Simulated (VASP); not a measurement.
## Cr: relaxation of cell and atoms with PBE

Crystal: Cr.

```
CELL_PARAMETERS angstrom
3.34007 0.00000 0.00000
-1.67003 2.89258 0.00000
0.00000 0.00000 5.51111
ATOMIC_POSITIONS crystal
Cr 0.33333 0.66667 0.43750
Cr 0.66667 0.33333 0.93750
Cr 0.66667 0.33333 0.56250
Cr 0.33333 0.66667 0.06250
```

This isn't the form of Cr at room conditions, which is bcc.

```json
{
 "Program": "VASP 6.6.1",
 "Task": "relaxation of cell and atoms",
 "Functional": "PBE",
 "Potentials or basis": "VASP PAW PBE potentials, release 64 (Cr_pv)",
 "Cutoff": "600 eV",
 "k mesh": "6 × 6 × 4",
 "Occupations": "gaussian, width 0.1 eV",
 "Spin": "no spin polarisation",
 "Dipole correction": "no",
 "Further INCAR settings": "ALGO = Normal; EDIFF = 1e-07; IBRION = 2; EDIFFG = -0.04; NSW = 90; ISIF = 3"
}
```

| Item | Value |
| --- | --- |
| Relaxed volume | 12.09 Å³/atom |
| Relaxed cell | a = 2.608 Å, b = 2.608 Å, c = 8.211 Å, α = 90.00°, β = 90.00°, γ = 120.00° |
| Space group after relaxing (to 0.1 Å) | P6_3/mmc (No. 194) |
| Energy gained by relaxing | 1733.1 meV/atom |
| Ionic steps | 33 |
| Pressure after relaxing | 0.2 GPa |
| Largest force after relaxing | 0.005 eV/Å |

Forces on the atoms (eV/Å):
```
Cr   0.000  0.000  0.005
Cr   0.000  0.000  0.005
Cr   0.000  0.000 -0.005
Cr   0.000  0.000 -0.005
```

Stress tensor (GPa, compression positive):
```
0.22 0.00 0.00
0.00 0.22 0.00
0.00 0.00 0.03
```

Step by step:
```
step  energy change (eV)  largest force (eV/Å)  pressure (GPa)  volume (Å³)
   1              0.0000                0.7163           35.62        53.25
   2             -0.5384                0.1992          -14.39        79.46
   3             -1.2156                0.4318           -0.57        66.37
   4             -1.2155                0.4372           -0.11        66.08
   5             -1.2685                0.4605           -0.34        66.02
   6             -1.4931                0.4479           -1.51        65.77
   7             -2.1416                0.3337           -4.53        65.08
   8             -2.3512                6.0659            7.71        62.94
   9             -2.4533                1.1574           -3.25        64.41
  10             -2.6387                2.7017            0.57        63.72
  11             -2.6324                3.1068            1.49        63.61
  12             -2.8303                2.6624           -0.84        63.65
  13             -3.3187                1.6002           -7.06        63.74
  14             -3.9771                0.3244          -15.94        63.84
  15             -4.7767                0.5346          -25.44        63.71
  16             -5.4877                0.6407          -26.73        62.23
  17             -6.1316                0.0039           -9.95        56.00
  18             -6.1407                0.1241           -7.38        55.33
  19             -6.3042                0.4633           -5.23        54.58
  20             -6.3997                0.8741           -2.32        53.60
  21             -6.4065                0.9930           -1.20        53.26
  22             -6.4898                1.0369           -1.85        52.63
  23             -6.7147                0.5657           -1.64        50.79
  24             -6.1974                1.2371           18.84        47.16
  25             -6.7132                0.4854           -0.43        50.41
  26             -6.8138                0.1263           -1.48        49.85
  27             -6.8689                0.2714           -1.46        49.37
  28             -6.9305                0.1066            0.28        48.36
  29             -6.9306                0.0253            0.75        48.19
  30             -6.9311                0.0663            0.66        48.27
  31             -6.9319                0.0029           -0.57        48.51
  32             -6.9319                0.0186           -0.30        48.45
  33             -6.9322                0.0050            0.16        48.37
```

Final structure:
```xyz
4
Lattice="2.6082 0.0000 0.0000 -1.3041 2.2587 0.0000 0.0000 0.0000 8.2109" Properties=species:S:1:pos:R:3 pbc="T T T"
Cr    0.0000    1.5058    3.1129
Cr    1.3041    0.7529    7.2184
Cr    1.3041    0.7529    5.0980
Cr    0.0000    1.5058    0.9925
```

Levels at points of the mesh, in eV from the Fermi level:
```
           k point  band 21  band 22  band 23  band 24  band 25  band 26  band 27  band 28
(0.00, 0.00, 0.00)    -0.71    -0.71    -0.19    -0.19     0.02     0.02     0.35     0.35
(0.50, 0.00, 0.00)    -1.33    -1.08     0.25     0.54     0.61     1.03     2.22     2.37
(0.00, 0.00, 0.50)    -0.58    -0.58    -0.34    -0.34    -0.34    -0.34     0.53     0.53
(0.50, 0.00, 0.50)    -0.64    -0.64    -0.15    -0.15     1.24     1.24     2.01     2.01
```

It took 15 min on 1 thread of Intel(R) Xeon(R) Platinum 8488C (Sapphire Rapids), on a shared host, peak memory 0.19 GiB.

Caveat: the k points lie up to 0.46 Å⁻¹ apart in the final cell; the highest band isn't always empty, so the run may have too few bands; a cell axis changed by over 15 % at a fixed basis, so the end point is rough; the run has no spin polarisation. Spin polarisation is off, so any magnetic state and its effect on volume and gap are missing.

A second look at the settings:

The output of the VASP run above holds a warning:

```
Your highest band is occupied at some k-points! Unless you are
performing a calculation for an insulator or semiconductor, without
unoccupied bands, you have included TOO FEW BANDS!! Please increase
the parameter NBANDS in file INCAR to ensure that the highest band
is unoccupied at all k-points. It is always recommended to include
a few unoccupied bands to accelerate the convergence of
molecular-dynamics runs (even for insulators or semiconductors),
since the presence of unoccupied bands improves wavefunction
prediction and helps to suppress 'band-crossings'.
```

With 28 bands the highest one wasn't always empty. A run without an empty band can't tell whether further states should be occupied, and if they should, its results are off.

The run was repeated with this line in the INCAR, all else as before:

```
NBANDS = 40
```

The warning no longer appears.

|  | first run | second run |
| --- | --- | --- |
| relaxed volume per atom (Å³) | 12.09 | 12.10 |
| relaxed length of the first cell vector (Å) | 2.608 | 2.612 |
| relaxed length of the third cell vector (Å) | 8.211 | 8.193 |

Here the values hardly move, which could only be known by checking.

Both runs used VASP 6.6.1, the later one in a build with local bug fixes. The second took 22 min on one core of an Intel Xeon Platinum 8375C, on a shared host.

The run was started with:

```sh
cat potpaw_PBE.64/Cr_pv/POTCAR > POTCAR
mpirun -np 1 vasp_std > vasp.out
```
